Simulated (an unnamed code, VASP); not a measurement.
# SiSe2 in two plane-wave programs, part 2 of 2

One calculation is typed for both programs; each brings its own data sets. How far apart do they land? The cell is taken from a series of runs on this material, whose earlier steps may have relaxed, scaled, displaced or heated it; both programs get it as it stands.

VASP 6.6.1 and the unnamed code.

So far: The structure; VASP: zone-centre phonons, PBE.

**3. The unnamed code: zone-centre phonons, PBE**

Level of this step: the unnamed code beside VASP: Kohn-Sham DFT, plane waves, PBE (unnamed code).

The unnamed code runs on its PAW soft_1 files.

The same cell, functional, mesh and smearing now go to the unnamed code, which takes its cutoff from its data sets.

input.yaml

```yaml
crystal:
  lattice:
    - [3.3328362916, 0.0, 0.0]
    - [-1.6664181458, 2.9755885516, 0.0]
    - [0.0, 0.0, 30.46]
  atoms:
    - { symbol: Si, position: [0.3343004994, 0.6686009986, 0.3282994091] }
    - { symbol: Se, position: [0.6661830837, 0.3323661673, 0.3808886969] }
    - { symbol: Se, position: [0.6661830837, 0.3323661673, 0.2757101213] }
  periodic: [true, true, false]
kpoints:
  mp_grid: { grid: [15, 15, 1] }
hamiltonian:
  xc: pbe
  pseudopotentials: { kind: paw, paw: { folder: soft_1 } }
scf:
  occupations: { method: methfessel_paxton, width: 0.2 }
output:
  eigenvalues: true
phonons:
  method: dfpt
```

The run is started by

```console
dft run input.yaml --threads 4 --pin off --max-ram 16384MiB --backend cpu --events-out ev --progress --plain --runs-dir out
```

Numbers of over 12 decimals in the logs are rounded to 6 here.

What it wrote:

```text
Warning: crystal.symmetry: narrowed to the stabiliser of the run's FFT grids — unitary ops 4 → 2. A phonons.method: dfpt run fills in the rows of the dynamical matrix that it does not solve by its symmetry operations, which is exact only for operations that map its FFT grids onto themselves: filled in by any other, the frequencies could depend on the order in which like atoms are typed, or, by more than the grids' own error, on where the crystal sits among the grids' points. Excluded: 2 operations. The run can therefore solve more perturbations, solve them on more k-points, or both, and cost more. [rest of the remark cut]
Engine: dft, aarch64-unknown-linux-gnu
Pseudopotentials: kind: paw
Pseudopotential: Si, paw, valence charge 4, recommended cutoff 420 eV (normal), soft_1/Si.paw
Pseudopotential: Se, paw, valence charge 16, recommended cutoff 420 eV (normal), soft_1/Se.paw
Functional definition: PBE
  parameter kappa = 0.804
  parameter beta = 0.066725
  exchange = pbe_x(kappa = kappa, mu = beta*pi^2/3)
  correlation = pbe_c(beta = beta)
Crystal: 3 atoms, lattice volume = 302.076 Å³
Basis set: ecut = 420 eV, 5925 PW (Γ), exchange–correlation on 48×48×432 points (8 copies of the dense FFT grid, shifted against one another)
Bands: 22, of which v1, the nominal top of the filled ones, is band 18 counted from 1 (17 counted from 0)
Symmetry: 4 space group operations
k-points: 64 of 225 (irreducible under 2 space group operations, time reversal used)
Non-local potential: Si, projectors of the file, l = 0: 2, l = 1: 2, l = 2: 1
Non-local potential: Se, projectors of the file, l = 0: 2, l = 1: 2, l = 2: 3, l = 3: 1
PAW form: soft (Blöchl's): semilocal exchange-correlation on the pseudo side does not see the compensation charge
PAW one-centre angular grid: Si, 110 points (default); XC on 64 Gauss nodes
PAW one-centre angular grid: Se, 590 points (default); XC on 64 Gauss nodes
Initial density: superposition of atomic densities (neutral atoms: chi_scale 0, normalization atom)
Initial wavefunctions: pseudopotential atomic-orbital guess
Functional: x = pbe(κ = 0.804, μ = 0.219515), c = pbe(β = 0.066725)
iter 1 solved again at ethr=1.75e-3 eV; its pass at ethr=3.10e-3 eV (dr2=6.29e-1 eV) is discarded
SCF iter   1: F=—  HF=-11573.899676 eV  |F-HF|=—  |Δ(HF+E_count)|=         —  Δρ=1.40e-2  dr2=6.33e-1  ethr=1.75e-3  ⟨swp⟩=1.4  Hψ=11950  notcnv=0
preconditioner: auto → LDOS  [metal: Δε(μ)=0.024 eV  Ē_g=9.583 eV  σ=0.200 eV  W_gap=0.10  n_scr=18 (ndim 8)  ℏωp=8.5 eV  f_vac=0.762  D(μ)=1.33/eV (n_scr^D=8)  β→1.0]
SCF iter   2: F=—  HF=-11573.774960 eV  |F-HF|=—  |Δ(HF+E_count)|=   1.25e-1  S|Δr|=    0.00e0  Δρ=4.67e-3  dr2=1.36e-1  ethr=1.75e-3  ⟨swp⟩=3.5  Hψ=3099  notcnv=0
SCF iter   3: F=—  HF=-11573.747205 eV  |F-HF|=—  |Δ(HF+E_count)|=   2.78e-2  S|Δr|=    0.00e0  Δρ=1.66e-3  dr2=1.99e-2  ethr=3.77e-4  ⟨swp⟩=3.7  Hψ=3308  notcnv=0
SCF iter   4: F=—  HF=-11573.742040 eV  |F-HF|=—  |Δ(HF+E_count)|=   5.16e-3  S|Δr|=    0.00e0  Δρ=4.06e-4  dr2=9.90e-4  ethr=5.53e-5  ⟨swp⟩=2.9  Hψ=2252  notcnv=0
SCF iter   5: F=—  HF=-11573.741818 eV  |F-HF|=—  |Δ(HF+E_count)|=   2.23e-4  S|Δr|=    0.00e0  Δρ=7.92e-5  dr2=5.17e-5  ethr=2.75e-6  ⟨swp⟩=3.7  Hψ=3212  notcnv=0
SCF iter   6: F=—  HF=-11573.741814 eV  |F-HF|=—  |Δ(HF+E_count)|=   4.19e-6  S|Δr|=    0.00e0  Δρ=2.39e-5  dr2=2.47e-6  ethr=1.44e-7  ⟨swp⟩=3.9  Hψ=3211  notcnv=0
SCF iter   7: F=—  HF=-11573.741817 eV  |F-HF|=—  |Δ(HF+E_count)|=   3.81e-6  S|Δr|=    0.00e0  Δρ=3.87e-6  dr2=5.35e-8  ethr=6.87e-9  ⟨swp⟩=3.0  Hψ=3087  notcnv=0
SCF iter   8: F=—  HF=-11573.741818 eV  |F-HF|=—  |Δ(HF+E_count)|=   1.67e-7  S|Δr|=    0.00e0  Δρ=7.89e-7  dr2=1.57e-9  ethr=1.49e-10  ⟨swp⟩=3.1  Hψ=3115  notcnv=0
SCF iter   9: F=—  HF=-11573.741818 eV  |F-HF|=—  |Δ(HF+E_count)|=   2.11e-8  S|Δr|=    0.00e0  Δρ=2.08e-7  dr2=1.96e-10  ethr=4.35e-12  ⟨swp⟩=3.2  Hψ=3208  notcnv=0
SCF iter  10: F=—  HF=-11573.741818 eV  |F-HF|=—  |Δ(HF+E_count)|=   1.32e-9  S|Δr|=    0.00e0  Δρ=6.16e-8  dr2=1.41e-11  ethr=1.00e-12  ⟨swp⟩=3.9  Hψ=3211  notcnv=0
SCF iter  11: F=-11573.741818 eV  HF=-11573.741818 eV  |F-HF|=2.73e-11  |Δ(HF+E_count)|=  2.62e-10  S|Δr|=    0.00e0  Δρ=1.51e-8  dr2=8.75e-13  ethr=1.00e-12  ⟨swp⟩=13.8  Hψ=10310  notcnv=0
SCF 1 converged in 11 iterations: F = -11573.741818 eV  dr2 = 8.75e-13
  greatest PAW one-centre occupation: 1.000 electrons in one spin orbital (limit 2), on the Se atom at site 2 (counted from 0), in its partial waves of l = 2
DFPT response loops at Γ: preconditioner auto → none (partly filled bands, converged f_vac=0.764); β = 0.50; Broyden in place of MSR1
SCF converged after 11 iterations
Stability not checked: this state was not tested for a lower state beside it, because cold or Methfessel-Paxton smearing, or corrected tetrahedra, fill the levels in a way that the test cannot read (fill_not_monotonic; see scf.lower_state_search)
Free energy (F): -11573.741818 eV
Harris-Foulkes:  -11573.741818 eV  (|F-HF|=2.73e-11)
Internal energy: -11573.738885 eV  (E = F + TS)
E sigma→0 (E₀):  -11573.741084 eV
Entropy (-TS):   -0.002932 eV (-0.977 meV/atom)
Fermi energy:    -5.117238 eV
Step filling:    the computed levels leave a gap of 0.0103 eV = 0.1 smearing widths at the electron count; against every level under it full and every level over it empty, smearing changes F+E_penalty+E_count by -0.549 meV and its σ→0 estimate by +0.184 meV
--- Per-component energies (eV) ---
  E_band       = -1237.056247
  E_kinetic    = 263.647361
  E_local      = -73877.771514  (includes V_loc(G=0)·N_el)
  E_nonlocal   = -687.400756
  E_hartree    = 36835.640694
  E_xc         = -226.933712
  E_vxc        = -228.948543  (∫ρ·V_xc dr)
  E_paw        = -4771.321076  (= ΣΔE_a)
  E_vpaw       = -377.863520  (= ΣTr[D̂ρ^β])
  E_aug_tail   = -0.000734  (compensation charges beyond the density's cutoff)
  E_ewald      = 30890.400851
  E_smearing   = -0.002932  (= −TS)
  E_closure    = 0.000000  (closes the sum)
  Σ components = -11573.741818   (vs F -11573.741818, Δ=0.00e0)
--- Band table (eV; the first three rows and the last of 64) ---
  k-point 0: bands = [... 14 lower, -6.0944, -5.8130, -4.7188, -4.4805, -3.7803, -1.6055 (-1.6055°), -1.2942, -0.9003]
  k-point 1: bands = [... 14 lower, -6.7436, -5.9394, -5.1645, -4.5576, -3.3495, -1.7459 (-1.7459°), -1.1362, -0.6714]
  k-point 2: bands = [... 14 lower, -7.7879, -6.2537, -6.1142, -4.7627, -2.9879, -1.9472, -0.7602, -0.2977]
  k-point 63: bands = [... 14 lower, -9.9254, -9.5861, -7.4616, -6.1251, -4.3020, -2.3186, -0.5112, -0.0126]
  ° read free of the cell's end (the report's vacuum.weakly_bound_levels)
--- Phonons (Γ-DFPT): 9 representative perturbations + reference, on 64 of 225 k-points (Σ response iterations 35) ---
  ASR residual: 9.084e-6 → 0.000e0 eV/Å²; symmetrization residual: 2.174e-6 eV/Å²
  The last average, over the group as it would stand without the narrowing to the FFT grids, took up to 1.674e-6 eV/Å² of the zone centre's force constants
  ASR residual per site (eV/Å²): 9.08e-6 8.14e-6 7.39e-6
  Γ frequencies (cm⁻¹): -96.47 -92.15 0.00 0.00 0.00 202.39 210.50 217.97 346.82
  non-analytic LO–TO correction: not included (Born effective charges unavailable; polar crystals: no LO–TO splitting at Γ)
```

Elapsed: 2 min, on 4 threads of Arm Neoverse V1, shared host; peak memory 1.7 GiB.

**4. Differences**

Known differences besides the potentials themselves: the unnamed code cuts the interaction across the vacuum, VASP repeats the sheet with a dipole correction (LDIPOL); the data sets hold 36 valence electrons in the unnamed code (on its PAW soft_1 files) and 16 in VASP; the cutoff is 420 eV in the unnamed code and 500 eV in VASP. Total energies have different zeros and are not compared.

The two programs side by side:

| quantity | unnamed code | VASP | difference |
| --- | --- | --- | --- |
| frequency 3 of the sorted lists (cm⁻¹) | 0.0 | -92.0 | +92.0 |

That frequency is where the two lists differ most. Here are all the zone-centre modes by rising frequency (cm⁻¹; imaginary ones negative). Three are rigid translations and should lie at zero:

| program | modes |
| --- | --- |
| unnamed code | -96.5, -92.2, 0.0, 0.0, 0.0, 202.4, 210.5, 218.0, 346.8 |
| VASP | -116.7, -96.3, -92.0, -0.1, -0.1, 203.3, 211.5, 219.0, 335.7 |

Not compared: the zone-centre modes one by one (VASP has an acoustic mode far from zero). Where the cell holds vacuum, a pressure given here is an average over it and none of the material.

**5. Summary of results**

```yaml
difference_in_frequency_3_of_the_sorted_lists_zone_centre_phonons_pbe: 92 cm⁻¹
```

What this shows: The difference in frequency 3 of the sorted lists is 92 cm⁻¹ (zone-centre phonons, PBE). The data sets hold unlike numbers of valence electrons (36 in the unnamed code and 16 in VASP), so part of the differences may come from the potentials. What causes the difference of the zone-centre phonons, PBE pair stays open here. How closely two codes agree says nothing of how well the functional describes the real material.

**Rerun: the dipole correction in a response run**

The run discussed here is from an earlier part, so its input isn't shown above.

The input of VASP's phonon run of SiSe2 at PBE combines linear response (IBRION = 8) with the dipole correction (LDIPOL). VASP doesn't warn of that, but in this version the combination can spoil the modes that move atoms along the normal. The modes show it: a free slab can be moved in any direction at no cost, so three of them must be zero, yet only two lie within 10 cm⁻¹ of zero.

The rerun leaves the dipole correction out. Changes to INCAR:

```diff
-LDIPOL = .TRUE.
-IDIPOL = 3
-DIPOL = 0.5 0.5 0.328
-LVHAR = .TRUE.
-KPAR = 2
+KPAR = 8
```

KPAR shares the k points among the ranks. The runs side by side:

| run | LDIPOL |
| --- | --- |
| first run | on |
| rerun | off |
| finite displacements | on |

The modes in cm⁻¹, with imaginary ones negative and each column sorted, so that a row need not be the same vibration throughout:

| no. | first run | rerun | finite displacements | unnamed code, unchanged |
| --- | --- | --- | --- | --- |
| 1 | -116.7 | -96.3 | -96.4 | -96.5 |
| 2 | -96.3 | -92.0 | -92.1 | -92.2 |
| 3 | -92.0 | -0.1 | -0.1 | 0.0 |
| 4 | -0.1 | -0.1 | 0.0 | 0.0 |
| 5 | -0.1 | 0.0 | 0.0 | 0.0 |
| 6 | 203.3 | 203.2 | 203.2 | 202.4 |
| 7 | 211.5 | 211.4 | 211.5 | 210.5 |
| 8 | 219.0 | 219.0 | 219.0 | 218.0 |
| 9 | 335.7 | 347.0 | 347.5 | 346.8 |

Finite displacements (IBRION = 6) are an independent check, and do work with the dipole correction. Row by row, the rerun and that check differ by at most 0.5 cm⁻¹. The first run was on 2 MPI ranks of Intel Xeon 6975P-C (Granite Rapids), shared host. The new runs used another build of VASP 6.6.1, on 8 MPI ranks of AMD EPYC (Zen 4) in a virtual machine, shared host.

Row by row, the first run and the rerun differ most at no. 1 (-116.7 against -96.3 cm⁻¹), no. 3 (-92.0 against -0.1 cm⁻¹) and no. 9 (335.7 against 347.0 cm⁻¹). Row by row, the rerun and the unnamed code differ by at most 1.0 cm⁻¹. These values supersede the first ones. Other numbers and conclusions above still rest on the first settings, and may be off too.

[Lines on the potential files, build, host, timing and source positions are cut from VASP's logs without a mark.]

[Logs are printed without paths, hosts, clocks, repeated set-up lines and the standing remarks that a program may print on its own settings, such as how far it seeks lower states.]

[Hosts, paths, dates, database ids (printed as entryN), source tags and the programs' standing remarks are cut or masked in the printed files.]

[VASP runs that did not converge can be left out without a line of their own.]
